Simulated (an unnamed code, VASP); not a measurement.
**Ir: VASP beside the unnamed code**

```
Ir
1.0
     2.71486    0.00000    0.00000
    -1.35743    2.35114    0.00000
     0.00000    0.00000    8.86674
Ir
4
Direct
  0.00000 0.00000 0.00000
  0.00000 0.00000 0.50000
  0.33333 0.66667 0.25000
  0.66667 0.33333 0.75000
```

Alike in both runs: task relaxation of cell and atoms; functional BLYP; k mesh 13 × 13 × 4; occupations fermi-dirac, width 0.1 eV; no spin polarisation.

|  | VASP | unnamed code |
| --- | --- | --- |
| version | VASP 6.6.1 | unnamed code |
| potentials or method | VASP PAW PBE potentials, release 64 (Ir), cutoff 600 eV | plane waves (420 eV) with PAW, scalar-relativistic |
| valence electrons in the cell | 36 | 68 |

```csv
,VASP,unnamed code,unnamed code less VASP
relaxed volume (Å³/atom),15.42,15.29,-0.126
relaxed cell length with the largest relative difference (Å),2.793,2.786,-0.0078
```

VASP's potentials were made for PBE, not for BLYP. VASP's potentials hold 36 valence electrons a cell and the unnamed code's 68, so a difference there can come from the potentials and not from the codes.

Spin-orbit coupling is off throughout. Noted on VASP's run: too few bands were computed for a metal, which may touch its energy and stress.

Run times:

|  | VASP | unnamed code |
| --- | --- | --- |
| wall time | not given | 21 s |
| run on | 1 core | 2 threads |
| processor | Intel Xeon 6975P-C (Granite Rapids) | Arm Neoverse V1 |
| launch command | `mpirun -np 1 vasp_std > vasp.out` | not recorded |

Each time is that of a single run on a shared host, so it is rough. The unnamed code's time covers its whole relaxation, of 6 steps. The unnamed code was a development build.

A second look at the settings:

There is a warning in the output of the VASP run above:

```
Your highest band is occupied at some k-points! Unless you are
performing a calculation for an insulator or semiconductor, without
unoccupied bands, you have included TOO FEW BANDS!! Please increase
the parameter NBANDS in file INCAR to ensure that the highest band
is unoccupied at all k-points. It is always recommended to include
a few unoccupied bands to accelerate the convergence of
molecular-dynamics runs (even for insulators or semiconductors),
since the presence of unoccupied bands improves wavefunction
prediction and helps to suppress 'band-crossings'.
```

With 22 bands the highest one wasn't always empty. A run without an empty band can't tell whether further states should be occupied, and if they should, its results are off.

The run was repeated with this line in the INCAR, and nothing else changed:

```
NBANDS = 31
```

The warning no longer appears.

|  | first run | second run |
| --- | --- | --- |
| relaxed volume per atom (Å³) | 15.42 | 15.42 |
| relaxed length of the first cell vector (Å) | 2.793 | 2.793 |

Here the values hardly move, which could only be known by checking.

Both runs used VASP 6.6.1, the later one in a build with local bug fixes.
